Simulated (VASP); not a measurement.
# MgCdO (P4/nmm) in VASP: further runs

MgCdO is run at these levels: PBE; tasks: single point.

Program: VASP 6.6.1. These are calculated values, not measurements. Logs are shortened: lines on timing, memory, paths and dates and some standing lists are left out, and cuts for length are marked.

### 1 The cell of the first run

The structure is tetragonal, space group P4/nmm (No. 129). The conventional cell has a = 3.612 Å, b = 3.612 Å, c = 6.211 Å, α = 90.00°, β = 90.00°, γ = 90.00°. Within 3.8 Å of Mg (site symmetry 4mm) lie 6 Cd at 2.86 to 3.35 Å and 4 O at 2.93 Å and 8 Mg at 3.01 to 3.61 Å. Cd (site symmetry 4mm) has 4 O at 2.08 Å within 2.8 Å. Within 2.8 Å of O (site symmetry -4m2) lie 4 Cd at 2.08 Å and 4 O at 2.55 Å.

### 2 Single point, PBE

File INCAR:

```
SYSTEM = MgCdO
PREC = Accurate
ENCUT = 520
EDIFF = 1E-6
ISMEAR = 0
SIGMA = 0.1
LREAL = .False.
LASPH = .True.
NELM = 100
ALGO = Normal
ISIF = 2
LWAVE = .False.
LCHARG = .True.
GGA = PE
LELF = .True.
LVHAR = .True.
NBANDS = 29
```

File KPOINTS:

```
Automatic mesh
0
Gamma
  6 6 4
  0 0 0
```

File POSCAR:

```
MgCdO
1.0
    3.6122716100      0.0000000000      0.0000000000
    0.0000000000      3.6122716100      0.0000000000
    0.0000000000      0.0000000000      6.2113693400
Mg Cd O
2 2 2
Direct
    0.0000000000      0.5000000000      0.6277660100
    0.5000000000      0.0000000000      0.3722339900
    0.0000000000      0.5000000000      0.1668660000
    0.5000000000      0.0000000000      0.8331340000
    0.0000000000      0.0000000000      0.0000000000
    0.5000000000      0.5000000000      0.0000000000
```

Potentials or basis: VASP PAW PBE potentials, release 64 (Mg, Cd, O).

Command:

```console
$ cat potpaw_PBE.64/Mg/POTCAR potpaw_PBE.64/Cd/POTCAR potpaw_PBE.64/O/POTCAR > POTCAR
$ mpirun -np 1 vasp_std > vasp.out
```

OUTCAR:

```text
SYSTEM = MgCdO
   PREC = Accurate
   ENCUT = 520
   EDIFF = 1E-6
   ISMEAR = 0
   LREAL = .False.
   LASPH = .True.
   NELM = 100
   ISIF = 2
   GGA = PE

 ion  position               nearest neighbor table
   1  0.000  0.500  0.628-   4 2.86   4 2.86   4 2.86   4 2.86   3 2.86   2 3.01   2 3.01   2 3.01
                             2 3.01   3 3.35
   2  0.500  0.000  0.372-   3 2.86   3 2.86   3 2.86   3 2.86   4 2.86   1 3.01   1 3.01   1 3.01
                             1 3.01   4 3.35
   3  0.000  0.500  0.167-   5 2.08   6 2.08   5 2.08   6 2.08   2 2.86   2 2.86   2 2.86   2 2.86
                             1 2.86   4 3.29   4 3.29   4 3.29   4 3.29   1 3.35
   4  0.500  0.000  0.833-   5 2.08   6 2.08   6 2.08   5 2.08   1 2.86   1 2.86   1 2.86   1 2.86
                             2 2.86   3 3.29   3 3.29   3 3.29   3 3.29   2 3.35
   5  0.000  0.000  0.000-   3 2.08   4 2.08   3 2.08   4 2.08
   6  0.500  0.500  0.000-   3 2.08   4 2.08   4 2.08   3 2.08

  LATTYP: Found a simple tetragonal cell.
 ALAT       =     3.6122716100
 C/A-ratio  =     1.7195189096

  Lattice vectors:

 A1 = (   3.6122716100,   0.0000000000,   0.0000000000)
 A2 = (   0.0000000000,   3.6122716100,   0.0000000000)
 A3 = (   0.0000000000,   0.0000000000,   6.2113693400)

Analysis of symmetry for initial positions (statically):
=====================================================================
 Subroutine PRICEL returns:
 Original cell was already a primitive cell.

 Routine SETGRP: Setting up the symmetry group for a
 simple tetragonal supercell.

 Subroutine GETGRP returns: Found 16 space group operations
 (whereof  8 operations were pure point group operations)
 out of a pool of 16 trial point group operations.

The static configuration has the point symmetry D_2d.
 The point group associated with its full space group is D_4h.

Analysis of symmetry for dynamics (positions and initial velocities):
=====================================================================
 Subroutine PRICEL returns:
 Original cell was already a primitive cell.

 Routine SETGRP: Setting up the symmetry group for a
 simple tetragonal supercell.

 Subroutine GETGRP returns: Found 16 space group operations
 (whereof  8 operations were pure point group operations)
 out of a pool of 16 trial point group operations.

The dynamic configuration has the point symmetry D_2d.
 The point group associated with its full space group is D_4h.

 Subroutine INISYM returns: Found 16 space group operations
 (whereof  8 operations are pure point group operations),
 and found     1 'primitive' translations

----------------------------------------------------------------------------------------

                                     Primitive cell

  volume of cell :      81.0491

  direct lattice vectors                    reciprocal lattice vectors
     3.612271610  0.000000000  0.000000000     0.276834111  0.000000000  0.000000000
     0.000000000  3.612271610  0.000000000     0.000000000  0.276834111  0.000000000
     0.000000000  0.000000000  6.211369340     0.000000000  0.000000000  0.160995095

  length of vectors
     3.612271610  3.612271610  6.211369340     0.276834111  0.276834111  0.160995095

  position of ions in fractional coordinates (direct lattice)
     0.000000000  0.500000000  0.627766010
     0.500000000  0.000000000  0.372233990
     0.000000000  0.500000000  0.166866000
     0.500000000  0.000000000  0.833134000
     0.000000000  0.000000000  0.000000000
     0.500000000  0.500000000  0.000000000

  ion indices of the primitive-cell ions
   primitive index   ion index
                 1           1
                 2           2
                 3           3
                 4           4
                 5           5
                 6           6

----------------------------------------------------------------------------------------

 KPOINTS: Automatic mesh

Automatic generation of k-mesh.
 Grid dimensions read from file:
 generate k-points for:    6    6    4

 Generating k-lattice:

  Cartesian coordinates                     Fractional coordinates (reciprocal lattice)
     0.046139019  0.000000000  0.000000000     0.166666667  0.000000000  0.000000000
     0.000000000  0.046139019  0.000000000     0.000000000  0.166666667  0.000000000
     0.000000000  0.000000000  0.040248774     0.000000000  0.000000000  0.250000000

  Length of vectors
     0.046139019  0.046139019  0.040248774

  Shift w.r.t. Gamma in fractional coordinates (k-lattice)
     0.000000000  0.000000000  0.000000000

 Subroutine IBZKPT returns following result:
 ===========================================

 Found     30 irreducible k-points:

 Following reciprocal coordinates:
            Coordinates               Weight
  0.000000  0.000000  0.000000      1.000000
  0.166667  0.000000  0.000000      4.000000
  0.333333  0.000000  0.000000      4.000000
  0.500000  0.000000  0.000000      2.000000
  0.166667  0.166667  0.000000      4.000000
  0.333333  0.166667  0.000000      8.000000
[... 16 lines left out ...]
  0.333333  0.000000  0.500000      4.000000
  0.500000  0.000000  0.500000      2.000000
 [... further k-points ...]
   k-points           NKPTS =     30   k-points in BZ     NKDIM =     30   number of bands    NBANDS=     29
   number of dos      NEDOS =    301   number of ions     NIONS =      6
   total plane-waves  NPLWV =  37632
   dimension x,y,z NGX =    28 NGY =   28 NGZ =   48
   dimension x,y,z NGXF=    56 NGYF=   56 NGZF=   96
   ions per type =               2   2   2
   NGX,Y,Z   is equivalent  to a cutoff of  12.89, 12.89, 12.85 a.u.
   NGXF,Y,Z  is equivalent  to a cutoff of  25.77, 25.77, 25.69 a.u.
 SYSTEM =  MgCdO
   PREC   = accura    normal or accurate (medium, high low for compatibility)
   ISTART =      0    job   : 0-new  1-cont  2-samecut
   ICHARG =      2    charge: 1-file 2-atom 10-const
   ISPIN  =      1    spin polarized calculation?
   LNONCOLLINEAR =      F non collinear calculations
   LSORBIT =      F    spin-orbit coupling
   LASPH  =      T    aspherical Exc in radial PAW
   ENCUT  =  520.0 eV  38.22 Ry    6.18 a.u.   6.72  6.72 11.55*2*pi/ulx,y,z
   NELM   =    100;   NELMIN=  2; NELMDL= -5     # of ELM steps
   EDIFF  = 0.1E-05   stopping-criterion for ELM
   LREAL  =      F    real-space projection
   EDIFFG = 0.1E-04   stopping-criterion for IOM
   NSW    =      0    number of steps for IOM
   IBRION =     -1    ionic relax: 0-MD 1-quasi-New 2-CG
   NFREE  =      0    steps in history (QN), initial steepest desc. (CG)
   ISIF   =      2    stress and relaxation
   ISYM   =      2    0-nonsym 1-usesym 2-fastsym
   POTIM  = 0.5000    time-step for ionic-motion
   TEBEG  =    0.0;   TEEND  =   0.0 temperature during run
   PSTRESS=    0.0 pullay stress
   NELECT =      40.0000    total number of electrons
   NUPDOWN=      -1.0000    fix difference up-down
   EMIN   =  10.00;   EMAX   =-10.00  energy-range for DOS
   EFERMI =   0.00;   METHOD = LEGACY
   ISMEAR =     0;   SIGMA  =   0.10  broadening in eV -4-tet -1-fermi 0-gaus
   EFERMI_NEDOS =   21; number of points for ismear=-14 and -15
   IALGO  =     38    algorithm
   IMIX   =      4    mixing-type and parameters
     AMIX     =   0.40;   BMIX     =  1.00
     AMIX_MAG =   1.60;   BMIX_MAG =  1.00
  volume/ion in A,a.u.               =      13.51        91.16
  Fermi-wavevector in a.u.,A,eV,Ry     =   1.293735  2.444805 22.772767  1.673751
  Thomas-Fermi vector in A             =   2.425362
   LORBIT       =      0    0 simple, 1 ext, 2 COOP (PROOUT), +10 PAW based schemes
   GGA     = PE    functional components
   LHFCALC =     F    Hartree Fock is set to
   AEXX    =    0.0000 exact exchange contribution
   IVDW    =     0    specifies the selected vdW correction
   LEPSILON=     F    determine dielectric tensor
   LRPA    =     F    only Hartree local field effects (RPA)
 non-spin polarized calculation
 Gauss-broadening in eV      SIGMA  =   0.10
  energy-cutoff  :      520.00
  volume of cell :       81.05
 maximum number of plane-waves:      2208
 NGX is ok and might be reduce to    28
   NGX = 13   NGY = 13   NGZ = 23

 number of electron      40.0000005 magnetization

 Free energy of the ion-electron system (eV)
  ---------------------------------------------------
  ext. energy  EPLUGINS =         0.00000000
  ---------------------------------------------------
  free energy    TOTEN  =       -15.07757143 eV

  energy without entropy =      -15.07397492  energy(sigma->0) =      -15.07577318

 E-fermi :   4.5480     XC(G=0): -11.0455

 val. band max:        4.1996378741   @ k =   0.3333   0.3333   0.0000
 cond. band min:       4.5638811317   @ k =   0.3333   0.0000   0.5000
 fundamental gap:      0.3642432576
 Fermi energy:         4.5480072741

 k-point     1 :       0.0000    0.0000    0.0000
  band No.  band energies     occupation
      1     -15.1952      2.00000
      2     -13.4336      2.00000
      3      -5.1379      2.00000
      4      -5.0888      2.00000
      5      -5.0888      2.00000
      6      -4.8828      2.00000
[... 21 lines left out ...]
     28      12.7119      0.00000
     29      13.9689      0.00000

 k-point     2 :       0.1667    0.0000    0.0000
  band No.  band energies     occupation
      1     -15.0679      2.00000
      2     -13.5378      2.00000
      3      -5.0521      2.00000
      4      -5.0267      2.00000
      5      -4.9240      2.00000
      6      -4.8186      2.00000
[... 21 lines left out ...]
     28      13.8531      0.00000
     29      14.4071      0.00000

 k-point     3 :       0.3333    0.0000    0.0000
  band No.  band energies     occupation
      1     -14.7252      2.00000
      2     -13.8371      2.00000
      3      -4.9418      2.00000
      4      -4.8278      2.00000
      5      -4.6693      2.00000
      6      -4.4778      2.00000
[... 638 lines left out ...]
      5      -4.6730      2.00000
      6      -4.4895      2.00000
[... 21 lines left out ...]
     28      12.9433      0.00000
     29      13.4464      0.00000

 k-point    24 :       0.5000    0.0000    0.5000
  band No.  band energies     occupation
      1     -14.2701      2.00000
      2     -14.2701      2.00000
      3      -4.7576      2.00000
      4      -4.7576      2.00000
      5      -4.6407      2.00000
      6      -4.6407      2.00000
[... 21 lines left out ...]
     28      12.9565      0.00000
     29      14.1627      0.00000

 [... further k-points ...]
[... 5 lines left out ...]
  --------------------------------------------------------------------------------------
  -------------------------------------------------------------------------------------
  Total       21.5200884     21.5200884     10.1762816      0.0000000     -0.0000000      0.0000000
  in kB      425.4088141    425.4088141    201.1645959      0.0000000     -0.0000000      0.0000000
  external PRESSURE =     350.6607414 kB  Pullay stress =       0.0000000 kB

 VOLUME and BASIS-vectors are now :
 -----------------------------------------------------------------------------
  energy-cutoff  :      520.00
  volume of cell :       81.05
      direct lattice vectors                 reciprocal lattice vectors
     3.612271610  0.000000000  0.000000000     0.276834111  0.000000000  0.000000000
     0.000000000  3.612271610  0.000000000     0.000000000  0.276834111  0.000000000
     0.000000000  0.000000000  6.211369340     0.000000000  0.000000000  0.160995095

 POSITION                                       TOTAL-FORCE (eV/Angst)
 -----------------------------------------------------------------------------------
      0.00000      1.80614      3.89929         0.000000      0.000000      0.484281
      1.80614      0.00000      2.31208        -0.000000      0.000000     -0.484281
      0.00000      1.80614      1.03647         0.000000      0.000000      3.596858
      1.80614      0.00000      5.17490        -0.000000      0.000000     -3.596858
      0.00000      0.00000      0.00000         0.000000     -0.000000      0.000000
      1.80614      1.80614      0.00000         0.000000      0.000000      0.000000
 -----------------------------------------------------------------------------------
    total drift:                                0.000000      0.000000      0.000000

  FREE ENERGIE OF THE ION-ELECTRON SYSTEM (eV)
  ---------------------------------------------------
  free  energy   TOTEN  =       -15.0775714318 eV

  energy  without entropy=      -15.0739749190  energy(sigma->0) =      -15.07577318
```

Wall time 66 s (1 thread of Intel Xeon Platinum 8375C at 2.90GHz (Ice Lake), shared host); peak memory 0.22 GiB.

What came out:

```yaml
Free_energy: -15.0776 eV
Pressure: 35.1 GPa
Largest_force: 3.597 eV/Å
Band_gap_on_the_k_mesh: zero (band 20 reaches 4.84 eV, above the bottom of band 21 at 4.08 eV)
```

Forces on the atoms (eV/Å):
```
Mg   0.000  0.000  0.484
Mg   0.000  0.000 -0.484
Cd   0.000  0.000  3.597
Cd   0.000  0.000 -3.597
O    0.000  0.000  0.000
O    0.000  0.000  0.000
```

Caveat: forces of over 1 eV/Å act on the atoms, so gaps and moduli don't describe the material at rest.

[end of part 1 of 2]

The «fundamental gap» in VASP's log is the distance between the sampled levels on either side of the Fermi energy, which even a metal has on a finite mesh.
